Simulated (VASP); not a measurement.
# Vibrations of GaAs: a test of the settings

How far do the zone-centre frequencies of GaAs depend on the numerical settings? The starting structure is a measured crystal structure from the Crystallography Open Database.

Main program and level: VASP 6.6.1; Kohn-Sham DFT with plane waves and PAW; LDA.

## (1) Starting point

It takes space group F-43m (No. 216, cubic). The conventional cell has a = 5.654 Å, b = 5.654 Å, c = 5.654 Å, α = 90.00°, β = 90.00°, γ = 90.00°. Nearest to As lie 4 Ga at 2.45 Å. Nearest to Ga lie 4 As at 2.45 Å. Farther neighbours are not listed.

As a file:

```cif
data_structure
_symmetry_space_group_name_H-M 'P 1'
_symmetry_Int_Tables_number 1
_cell_length_a 3.9978
_cell_length_b 3.9978
_cell_length_c 3.9978
_cell_angle_alpha 60.000
_cell_angle_beta 60.000
_cell_angle_gamma 60.000
_cell_volume 45.18
loop_
_atom_site_label
_atom_site_type_symbol
_atom_site_fract_x
_atom_site_fract_y
_atom_site_fract_z
_atom_site_occupancy
As1 As 0.75000 0.75000 0.75000 1
Ga2 Ga 0.00000 0.00000 0.00000 1
```

## (2) Reference modes

The cell comes from a relaxation at this level, not shown (44.13 Å³).

INCAR

```
SYSTEM = GaAs
PREC = Accurate
ENCUT = 450
EDIFF = 1E-08
NELM = 100
ISMEAR = 0
SIGMA = 0.03
LREAL = .FALSE.
ALGO = Normal
GGA = CA
NBANDS = 15
LORBIT = 11
LWAVE = .FALSE.
LCHARG = .FALSE.
KPAR = 4
IBRION = 8
LEPSILON = .TRUE.
ISIF = 2
```

POSCAR

```
GaAs
1.0
    0.0000000000      2.8047129465      2.8047129465
    2.8047129465      0.0000000000      2.8047129465
    2.8047129465      2.8047129465      0.0000000000
As Ga
1 1
Direct
    0.7500000000      0.7500000000      0.7500000000
    0.0000000000      0.0000000000      0.0000000000
```

KPOINTS

```
Automatic mesh
0
Gamma
10 10 10
0 0 0
```

The projector-augmented-wave data sets are As and Ga_d (LDA family, release 64).

The run is started by

```console
$ mpirun -np 4 vasp_std
```

Log:

```text
[banner, memory and clock lines left out]
running    4 mpi-ranks, on    1 nodes
 distrk:  each k-point on    1 cores,    4 groups
 distr:  one band on    1 cores,    1 groups

 POSCAR found type information on POSCAR AsGa
 POSCAR found :  2 types and       2 ions
 LDA part: xc-table for (Slater(with rela. corr.)+CA(PZ))
 , standard interpolation
 POSCAR, INCAR and KPOINTS ok, starting setup
 FFT: planning ... GRIDC
 FFT: planning ... GRID_SOFT
 FFT: planning ... GRID
 WAVECAR not read
 entering main loop
       N       E                     dE             d eps       ncg     rms          rms(c)
DAV:   1     0.774864416343E+02    0.77486E+02   -0.85241E+03  1448   0.153E+03
DAV:   2    -0.386163867693E+01   -0.81348E+02   -0.77604E+02  1606   0.296E+02
DAV:   3    -0.978396475182E+01   -0.59223E+01   -0.58996E+01  1697   0.664E+01
DAV:   4    -0.987318747057E+01   -0.89223E-01   -0.89208E-01  1698   0.908E+00
DAV:   5    -0.987459774998E+01   -0.14103E-02   -0.14103E-02  1774   0.103E+00    0.306E+00
DAV:   6    -0.968637004512E+01    0.18823E+00   -0.22982E-01  2192   0.881E+00    0.180E+00
DAV:   7    -0.964396481331E+01    0.42405E-01   -0.66868E-02  1984   0.201E+00    0.525E-01
DAV:   8    -0.964077501914E+01    0.31898E-02   -0.90683E-03  1788   0.110E+00    0.108E-01
DAV:   9    -0.964074585584E+01    0.29163E-04   -0.71235E-04  1719   0.338E-01    0.423E-02
DAV:  10    -0.964075076155E+01   -0.49057E-05   -0.40507E-05  2234   0.683E-02    0.222E-02
DAV:  11    -0.964075556842E+01   -0.48069E-05   -0.65105E-06  1564   0.397E-02    0.240E-03
DAV:  12    -0.964075546006E+01    0.10836E-06   -0.46248E-07  2103   0.961E-03    0.191E-03
DAV:  13    -0.964075546118E+01   -0.11223E-08   -0.66626E-08  1725   0.206E-03
   1 F= -.96407555E+01 E0= -.96407555E+01  d E =-.347540E-11
 Linear response reoptimize wavefunctions to high precision
DAV:   1    -0.964075546129E+01   -0.11005E-09   -0.12277E-09  1445   0.294E-04
DAV:   2    -0.964075546133E+01   -0.37289E-10   -0.99981E-11  1020   0.102E-04
 Linear response G [H, r] |phi>, progress :
  Direction:   1
       N       E                     dE             d eps       ncg     rms
RMM:   1    -0.425436006683E+02   -0.42544E+02    0.22831E+02  1652   0.230E+02
RMM:   2    -0.544450124320E+02   -0.11901E+02   -0.41696E+01  2885   0.348E+01
RMM:   3    -0.546774803268E+02   -0.23247E+00   -0.20552E+00  2773   0.817E+00
RMM:   4    -0.547324579996E+02   -0.54978E-01   -0.24565E-01  3023   0.252E+00
RMM:   5    -0.547290313665E+02    0.34266E-02   -0.32683E-02  3003   0.613E-01
RMM:   6    -0.547278269436E+02    0.12044E-02   -0.60845E-03  3114   0.194E-01
RMM:   7    -0.547273463253E+02    0.48062E-03   -0.13657E-04  3113   0.642E-02
RMM:   8    -0.547273706026E+02   -0.24277E-04   -0.22167E-04  3162   0.254E-02
RMM:   9    -0.547273470261E+02    0.23576E-04    0.35488E-05  3088   0.117E-02
RMM:  10    -0.547273367650E+02    0.10261E-04    0.14256E-04  3004   0.644E-03
RMM:  11    -0.547273470669E+02   -0.10302E-04    0.40102E-05  2643   0.428E-03
RMM:  12    -0.547273534879E+02   -0.64210E-05   -0.23791E-05  2260   0.341E-03
RMM:  13    -0.547273522929E+02    0.11950E-05   -0.11862E-05  1866   0.303E-03
RMM:  14    -0.547273541827E+02   -0.18897E-05   -0.30675E-05  1717   0.289E-03
RMM:  15    -0.547273532296E+02    0.95309E-06   -0.21191E-05  1608   0.278E-03
RMM:  16    -0.547273547825E+02   -0.15529E-05   -0.36620E-05  1575   0.274E-03
RMM:  17    -0.547273539156E+02    0.86689E-06   -0.28344E-05  1555   0.268E-03
 Linear response G [H, r] |phi>, progress :
  Direction:   2
       N       E                     dE             d eps       ncg     rms
RMM:   1    -0.416811127785E+02   -0.41681E+02    0.20108E+02  1672   0.230E+02
RMM:   2    -0.562170980383E+02   -0.14536E+02   -0.35905E+01  2871   0.340E+01
RMM:   3    -0.570452276613E+02   -0.82813E+00   -0.20576E+00  2799   0.806E+00
RMM:   4    -0.571119355623E+02   -0.66708E-01   -0.22712E-01  2995   0.243E+00
RMM:   5    -0.571097741169E+02    0.21614E-02   -0.32952E-02  2985   0.597E-01
RMM:   6    -0.571085999411E+02    0.11742E-02   -0.59779E-03  3078   0.180E-01
RMM:   7    -0.571081244289E+02    0.47551E-03   -0.16594E-04  3066   0.587E-02
RMM:   8    -0.571081508105E+02   -0.26382E-04   -0.27674E-04  3133   0.223E-02
RMM:   9    -0.571081234047E+02    0.27406E-04    0.14945E-05  3075   0.981E-03
RMM:  10    -0.571081290656E+02   -0.56609E-05   -0.37929E-05  2967   0.509E-03
RMM:  11    -0.571081227238E+02    0.63418E-05    0.26046E-05  2657   0.323E-03
RMM:  12    -0.571081268801E+02   -0.41563E-05   -0.15341E-05  2283   0.244E-03
RMM:  13    -0.571081266155E+02    0.26455E-06   -0.12709E-05  1891   0.211E-03
RMM:  14    -0.571081268554E+02   -0.23991E-06   -0.15094E-05  1721   0.194E-03
RMM:  15    -0.571081261935E+02    0.66192E-06   -0.84817E-06  1580   0.193E-03
RMM:  16    -0.571081268097E+02   -0.61620E-06   -0.14470E-05  1570   0.185E-03
RMM:  17    -0.571081269129E+02   -0.10318E-06   -0.16377E-05  1519   0.186E-03
 Linear response G [H, r] |phi>, progress :
  Direction:   3
       N       E                     dE             d eps       ncg     rms
RMM:   1    -0.364314018428E+02   -0.36431E+02    0.26747E+02  1633   0.221E+02
RMM:   2    -0.380532169147E+02   -0.16218E+01   -0.34812E+01  2778   0.325E+01
RMM:   3    -0.380990049972E+02   -0.45788E-01   -0.18074E+00  2843   0.796E+00
[...]
dielectric tensor                  component  1 :    22.089     4.762     2.042
 Linear response to external field, progress :
  Direction:   2
       N       E                     dE             d eps       ncg     rms          rms(c)
RMM:   1    -0.276457509617E+00   -0.27646E+00    0.57711E+00  5556   0.819E+00
RMM:   2    -0.264736737296E+01   -0.23709E+01   -0.17836E-02  9880   0.182E+00    0.176E+00
RMM:   3    -0.261477466452E+01    0.32593E-01   -0.33424E-02 10178   0.106E+00    0.105E+00
RMM:   4    -0.266610557859E+01   -0.51331E-01   -0.35682E-02 10154   0.121E+00    0.105E-01
RMM:   5    -0.266658033101E+01   -0.47475E-03   -0.25701E-03 10050   0.340E-01    0.356E-02
RMM:   6    -0.267165537843E+01   -0.50750E-02   -0.23761E-04 10569   0.104E-01    0.201E-02
RMM:   7    -0.267164453006E+01    0.10848E-04   -0.34984E-05 10136   0.360E-02    0.211E-03
RMM:   8    -0.267197798718E+01   -0.33346E-03   -0.42475E-06 10575   0.108E-02    0.827E-04
RMM:   9    -0.267193116806E+01    0.46819E-04    0.33621E-07 10880   0.374E-03    0.362E-04
RMM:  10    -0.267191464595E+01    0.16522E-04   -0.59247E-08 10848   0.119E-03    0.129E-04
RMM:  11    -0.267190641104E+01    0.82349E-05    0.56064E-07 10463   0.498E-04    0.149E-05
RMM:  12    -0.267190518176E+01    0.12293E-05   -0.20219E-07  8128   0.189E-04    0.766E-06
 change of polarisation eV/A/(eV/A) component  2 :     1.102     5.143     0.493
 dielectric tensor                  component  2 :     4.520    22.089     2.021
 Linear response to external field, progress :
  Direction:   3
       N       E                     dE             d eps       ncg     rms          rms(c)
RMM:   1    -0.277646473953E+00   -0.27765E+00    0.57592E+00  5556   0.819E+00
RMM:   2    -0.264794445399E+01   -0.23703E+01   -0.20147E-02  9882   0.182E+00    0.176E+00
RMM:   3    -0.261476482672E+01    0.33180E-01   -0.33156E-02 10176   0.106E+00    0.105E+00
RMM:   4    -0.266605119909E+01   -0.51286E-01   -0.35584E-02 10149   0.121E+00    0.105E-01
RMM:   5    -0.266662009730E+01   -0.56890E-03   -0.25957E-03 10045   0.340E-01    0.353E-02
RMM:   6    -0.267166052783E+01   -0.50404E-02   -0.24217E-04 10564   0.104E-01    0.201E-02
RMM:   7    -0.267164413290E+01    0.16395E-04   -0.37846E-05 10142   0.361E-02    0.213E-03
RMM:   8    -0.267197832670E+01   -0.33419E-03   -0.44983E-06 10578   0.109E-02    0.836E-04
RMM:   9    -0.267193109198E+01    0.47235E-04    0.12313E-07 10865   0.377E-03    0.362E-04
RMM:  10    -0.267191363428E+01    0.17458E-04   -0.28162E-07 10851   0.119E-03    0.130E-04
RMM:  11    -0.267190393445E+01    0.96998E-05    0.51550E-07 10479   0.499E-04    0.143E-05
RMM:  12    -0.267190599873E+01   -0.20643E-05   -0.26116E-07  8106   0.188E-04    0.791E-06
 change of polarisation eV/A/(eV/A) component  3 :     0.907     0.752     5.143
 dielectric tensor                  component  3 :     3.719     3.083    22.089
 Linear response DOF=           2
 Linear response progress:
  Degree of freedom:   1/  2
       N       E                     dE             d eps       ncg     rms          rms(c)
RMM:   1    -0.449816766268E-01   -0.44982E-01    0.62768E-02 11416   0.154E+00
RMM:   2    -0.444105152018E-01    0.57116E-03   -0.42965E-03  9157   0.403E-01    0.825E-02
RMM:   3    -0.443658635559E-01    0.44652E-04   -0.41324E-04 10247   0.128E-01    0.454E-02
RMM:   4    -0.445228686816E-01   -0.15701E-03   -0.10432E-04 10200   0.565E-02    0.408E-03
RMM:   5    -0.445216835146E-01    0.11852E-05   -0.11189E-05 10607   0.169E-02    0.232E-03
RMM:   6    -0.445092224927E-01    0.12461E-04   -0.37257E-07 10159   0.512E-03    0.665E-04
RMM:   7    -0.445090519584E-01    0.17053E-06    0.16587E-07 10485   0.183E-03    0.305E-04
RMM:   8    -0.445078356094E-01    0.12163E-05    0.10691E-07 10251   0.705E-04    0.397E-05
RMM:   9    -0.445077737116E-01    0.61898E-07    0.17640E-08 10779   0.246E-04    0.140E-05
RMM:  10    -0.445077122147E-01    0.61497E-07    0.19701E-08 10226   0.923E-05    0.422E-06
RMM:  11    -0.445076826864E-01    0.29528E-07    0.21693E-08 10368   0.414E-05    0.132E-06
RMM:  12    -0.445076627121E-01    0.19974E-07    0.20811E-08  9095   0.205E-05    0.585E-07
RMM:  13    -0.445077036530E-01   -0.40941E-07    0.26818E-08  5714   0.127E-05    0.474E-07
RMM:  14    -0.445076739645E-01    0.29689E-07    0.24681E-08  5322   0.100E-05    0.151E-07
RMM:  15    -0.445076546313E-01    0.19333E-07    0.24044E-08  4002   0.895E-06    0.260E-08
 first order change of Fermi-energy  -0.13504E+00
 force on displaced ion       1 direction 1 :  -9.638  -0.000  -0.000
 Born effective charge ion    1 direction 1 :  -2.197   0.000   0.000
 Linear response progress:
  Degree of freedom:   2/  2
       N       E                     dE             d eps       ncg     rms          rms(c)
RMM:   1    -0.167305455233E+00   -0.16731E+00    0.10488E-01  6489   0.850E+00
RMM:   2    -0.165550225550E+00    0.17552E-02   -0.25398E-02  9754   0.135E+00    0.442E-02
RMM:   3    -0.165793138125E+00   -0.24291E-03   -0.37698E-03 10182   0.403E-01    0.279E-02
RMM:   4    -0.165598588485E+00    0.19455E-03   -0.12996E-03 10822   0.175E-01    0.926E-03
RMM:   5    -0.165630206872E+00   -0.31618E-04   -0.13481E-04 10603   0.410E-02    0.376E-03
RMM:   6    -0.165623238827E+00    0.69680E-05   -0.20107E-05 10572   0.147E-02    0.499E-04
RMM:   7    -0.165618401460E+00    0.48374E-05   -0.58749E-06 10485   0.606E-03    0.284E-04
RMM:   8    -0.165619629944E+00   -0.12285E-05   -0.92092E-06 10658   0.259E-03    0.940E-05
RMM:   9    -0.165619942553E+00   -0.31261E-06   -0.50950E-06 10482   0.112E-03    0.273E-05
RMM:  10    -0.165619657058E+00    0.28549E-06   -0.12051E-06 10739   0.500E-04    0.174E-05
RMM:  11    -0.165619557503E+00    0.99556E-07   -0.45513E-07 10290   0.233E-04    0.723E-06
RMM:  12    -0.165619589517E+00   -0.32015E-07   -0.53528E-07 10540   0.121E-04    0.176E-06
RMM:  13    -0.165619554722E+00    0.34795E-07   -0.27914E-07 10696   0.680E-05    0.102E-06
RMM:  14    -0.165619547175E+00    0.75471E-08   -0.16994E-07 10621   0.425E-05    0.387E-07
RMM:  15    -0.165619521116E+00    0.26059E-07   -0.64976E-08  8542   0.303E-05    0.282E-07
RMM:  16    -0.165619537403E+00   -0.16287E-07   -0.15364E-08  7480   0.247E-05    0.446E-08
 first order change of Fermi-energy   0.13678E+00
 force on displaced ion       2 direction 1 :  -9.619  -0.000  -0.000
 Born effective charge ion    2 direction 1 :   2.049   0.000   0.000
 Born effective charges drift removed
 Linear response finished
```

Run time: 3.5 min. Hardware: 4 MPI ranks of Intel Xeon Platinum 8259CL at 2.50GHz (Skylake/Cascade Lake), shared host; peak memory 1.4 GiB; 14 min of CPU time.

The logs omit lines about the potential files and the build; timing stands in the text.

Parts of OUTCAR (step 2):

```text
ion  position               nearest neighbor table
   1  0.750  0.750  0.750-   2 2.43   2 2.43   2 2.43   2 2.43
   2  0.000  0.000  0.000-   1 2.43   1 2.43   1 2.43   1 2.43

  LATTYP: Found a face centered cubic cell.
 ALAT       =     5.6094258930

 Subroutine GETGRP returns: Found 24 space group operations
 (whereof 24 operations were pure point group operations)

The static configuration has the point symmetry T_d .

 Found     47 irreducible k-points:

   k-points           NKPTS =     47   k-points in BZ     NKDIM =     47   number of bands    NBANDS=     15

   dimension x,y,z NGX =    28 NGY =   28 NGZ =   28
   dimension x,y,z NGXF=    56 NGYF=   56 NGZF=   56

   ENCUT  =  450.0 eV  33.07 Ry    5.75 a.u.   6.86  6.86  6.86*2*pi/ulx,y,z

   NELECT =      18.0000    total number of electrons

 k-points in reciprocal lattice and weights: Automatic mesh
   0.00000000  0.00000000  0.00000000       0.001
   0.10000000  0.00000000  0.00000000       0.008
   0.20000000  0.00000000  0.00000000       0.008
   0.30000000  0.00000000  0.00000000       0.008
   0.40000000  0.00000000  0.00000000       0.008
   0.50000000  0.00000000  0.00000000       0.004
   0.10000000  0.10000000  0.00000000       0.006
   0.20000000  0.10000000  0.00000000       0.024
   0.30000000  0.10000000  0.00000000       0.024
[...]
-0.30000000  0.40000000  0.20000000       0.024
  -0.30000000  0.50000000  0.20000000       0.012

 average (electrostatic) potential at core
       1 -53.5811       2 -67.3259

  Total       -0.0048565     -0.0048565     -0.0048565      0.0000000      0.0000000      0.0000000
  in kB       -0.1763342     -0.1763342     -0.1763342      0.0000000      0.0000000      0.0000000
  external PRESSURE =      -0.1763342 kB  Pullay stress =       0.0000000 kB

  energy-cutoff  :      450.00
  volume of cell :       44.13
      direct lattice vectors                 reciprocal lattice vectors
     0.000000000  2.804712947  2.804712947    -0.178271363  0.178271363  0.178271363
     2.804712947  0.000000000  2.804712947     0.178271363 -0.178271363  0.178271363
     2.804712947  2.804712947  0.000000000     0.178271363  0.178271363 -0.178271363

 POSITION                                       TOTAL-FORCE (eV/Angst)
 -----------------------------------------------------------------------------------
      4.20707      4.20707      4.20707        -0.000000     -0.000000     -0.000000
      0.00000      0.00000      0.00000         0.000000      0.000000      0.000000
 -----------------------------------------------------------------------------------
    total drift:                               -0.000001     -0.000001     -0.000001

 MACROSCOPIC STATIC DIELECTRIC TENSOR (including local field effects in DFT)
 ------------------------------------------------------
          22.089034    -0.000000     0.000000
           0.000000    22.089034     0.000000
          -0.000000    -0.000000    22.089034
 ------------------------------------------------------

 PIEZOELECTRIC TENSOR (including local field effects)  for field in x, y, z        (C/m^2)
          XX          YY          ZZ          XY          YZ          ZX
  --------------------------------------------------------------------------------
  x    -0.00000     0.00000    -0.00000     0.00000     0.88252     0.00000
  y     0.00000    -0.00000     0.00000     0.00000     0.00000     0.88252
  z     0.00000    -0.00000    -0.00000     0.88252     0.00000     0.00000

 BORN EFFECTIVE CHARGES (including local field effects) (in |e|, cummulative output)
 ---------------------------------------------------------------------------------
 ion    1
    1    -2.12801     0.00000    -0.00000
    2    -0.00000    -2.12801     0.00000
    3     0.00000     0.00000    -2.12801
 ion    2
    1     2.12801    -0.00000     0.00000
    2     0.00000     2.12801    -0.00000
    3     0.00000     0.00000     2.12801

 Eigenvectors and eigenvalues of the dynamical matrix
 ----------------------------------------------------

   1 f  =    8.072117 THz    50.718608 2PiTHz  269.256846 cm-1    33.383579 meV
             X         Y         Z           dx          dy          dz
      4.207069  4.207069  4.207069     0.542738    0.106120    0.420361
      0.000000  0.000000  0.000000    -0.562045   -0.109895   -0.435315

   2 f  =    8.072117 THz    50.718608 2PiTHz  269.256846 cm-1    33.383579 meV
             X         Y         Z           dx          dy          dz
      4.207069  4.207069  4.207069     0.433539   -0.137413   -0.525062
      0.000000  0.000000  0.000000    -0.448962    0.142302    0.543741

   3 f  =    8.072117 THz    50.718608 2PiTHz  269.256846 cm-1    33.383579 meV
             X         Y         Z           dx          dy          dz
      4.207069  4.207069  4.207069    -0.002942   -0.672596    0.173595
      0.000000  0.000000  0.000000     0.003047    0.696523   -0.179771

   4 f/i=    0.004042 THz     0.025400 2PiTHz    0.134842 cm-1     0.016718 meV
             X         Y         Z           dx          dy          dz
      4.207069  4.207069  4.207069    -0.162855   -0.683847   -0.152654
      0.000000  0.000000  0.000000    -0.157260   -0.660355   -0.147410

   5 f/i=    0.004042 THz     0.025400 2PiTHz    0.134842 cm-1     0.016718 meV
             X         Y         Z           dx          dy          dz
      4.207069  4.207069  4.207069     0.491958   -0.000000   -0.524832
      0.000000  0.000000  0.000000     0.475058   -0.000000   -0.506802

   6 f/i=    0.004042 THz     0.025400 2PiTHz    0.134842 cm-1     0.016718 meV
             X         Y         Z           dx          dy          dz
      4.207069  4.207069  4.207069    -0.498925    0.223215   -0.467675
      0.000000  0.000000  0.000000    -0.481786    0.215547   -0.451609

 MACROSCOPIC STATIC DIELECTRIC TENSOR IONIC CONTRIBUTION
 ------------------------------------------------------
           1.928628    -0.000000     0.000000
          -0.000000     1.928628    -0.000000
           0.000000    -0.000000     1.928628
 ------------------------------------------------------

 ELASTIC MODULI CONTR FROM IONIC RELAXATION (kBar)
 Direction    XX          YY          ZZ          XY          YZ          ZX
 --------------------------------------------------------------------------------
 XX          -0.0000     -0.0000     -0.0000      0.0000      0.0000      0.0000
 YY          -0.0000     -0.0000     -0.0000      0.0000     -0.0000      0.0000
 ZZ          -0.0000     -0.0000     -0.0000      0.0000     -0.0000      0.0000
 XY           0.0000      0.0000      0.0000   -199.8296      0.0000      0.0000
 YZ           0.0000     -0.0000     -0.0000      0.0000   -199.8296      0.0000
 ZX           0.0000      0.0000      0.0000      0.0000      0.0000   -199.8296
 --------------------------------------------------------------------------------

 PIEZOELECTRIC TENSOR IONIC CONTR  for field in x, y, z        (C/m^2)
          XX          YY          ZZ          XY          YZ          ZX
  --------------------------------------------------------------------------------
  x     0.00000    -0.00000    -0.00000    -0.00000    -0.58415     0.00000
  y     0.00000     0.00000     0.00000     0.00000    -0.00000    -0.58415
  z     0.00000     0.00000     0.00000    -0.58415     0.00000     0.00000
```

Energies printed during the response cycles are not total energies of the cell.

Reference: the zone-centre mode is T2 269.3 cm⁻¹.

## Correction: too coarse a k mesh for the dielectric tensor

The dielectric tensor of the phonon run in step 2 comes from a 10×10×10 mesh. It converges far more slowly with the k mesh than the energy does, because the transitions with the least energy weigh most and often lie in a small part of the zone. VASP doesn't warn of that, so only denser meshes can show it.

The rerun has a denser mesh (without the modes, to save time). Changes to INCAR:

```diff
-KPAR = 4
-IBRION = 8
```

KPOINTS:

```
Automatic mesh
0
Gamma
40 40 40
0 0 0
```

VASP rounds the bands to 16 for these ranks. The runs side by side:

| run | k mesh | ε∞ xx | Born charge xx of the first As (e) | Born charge xx of the first Ga (e) | wall time |
| --- | --- | --- | --- | --- | --- |
| first run | 10×10×10 | 22.089 | -2.128 | 2.128 | 3.5 min |
| the same again | 10×10×10 | 22.089 | -2.128 | 2.128 | 48 s (on 32 ranks) |
| test | 15×15×15 | 15.901 | -2.065 | 2.065 | 64 s (on 32 ranks) |
| test | 20×20×20 | 14.552 | -2.055 | 2.055 | 2.4 min (on 32 ranks) |
| test | 30×30×30 | 13.974 | -2.051 | 2.051 | 8.5 min (on 32 ranks) |
| rerun | 40×40×40 | 13.874 | -2.051 | 2.051 | 38 min |

The last two rows agree within 0.101 in ε∞ and 0.001 e, so these results are converged in this setting to about that. The first run was on 4 MPI ranks of Intel Xeon Platinum 8259CL at 2.50GHz (Skylake/Cascade Lake), shared host. The new runs used another build of VASP 6.6.1, and the rerun was on 8 MPI ranks of AMD EPYC (Zen 3) in a virtual machine, shared host.

ε∞ xx goes from 22.089 to 13.874 (-37.2 %), the Born charge xx of the first As goes from -2.128 to -2.051 e (-3.6 %) and the Born charge xx of the first Ga goes from 2.128 to 2.051 e (-3.6 %). The new values replace the first ones. Whatever else rests on the first run is still printed as it gave it, and may be off too.

(Part 1 of 2 ends here.)

[Lines on the potential files, build, host, timing and source positions are cut from VASP's logs without a mark.]

[Logs are printed without paths, hosts, clocks, repeated set-up lines and the standing remarks that a program may print on its own settings, such as how far it seeks lower states.]

[Hosts, paths, dates, database ids (printed as entryN), source tags and the programs' standing remarks are cut or masked in the printed files.]
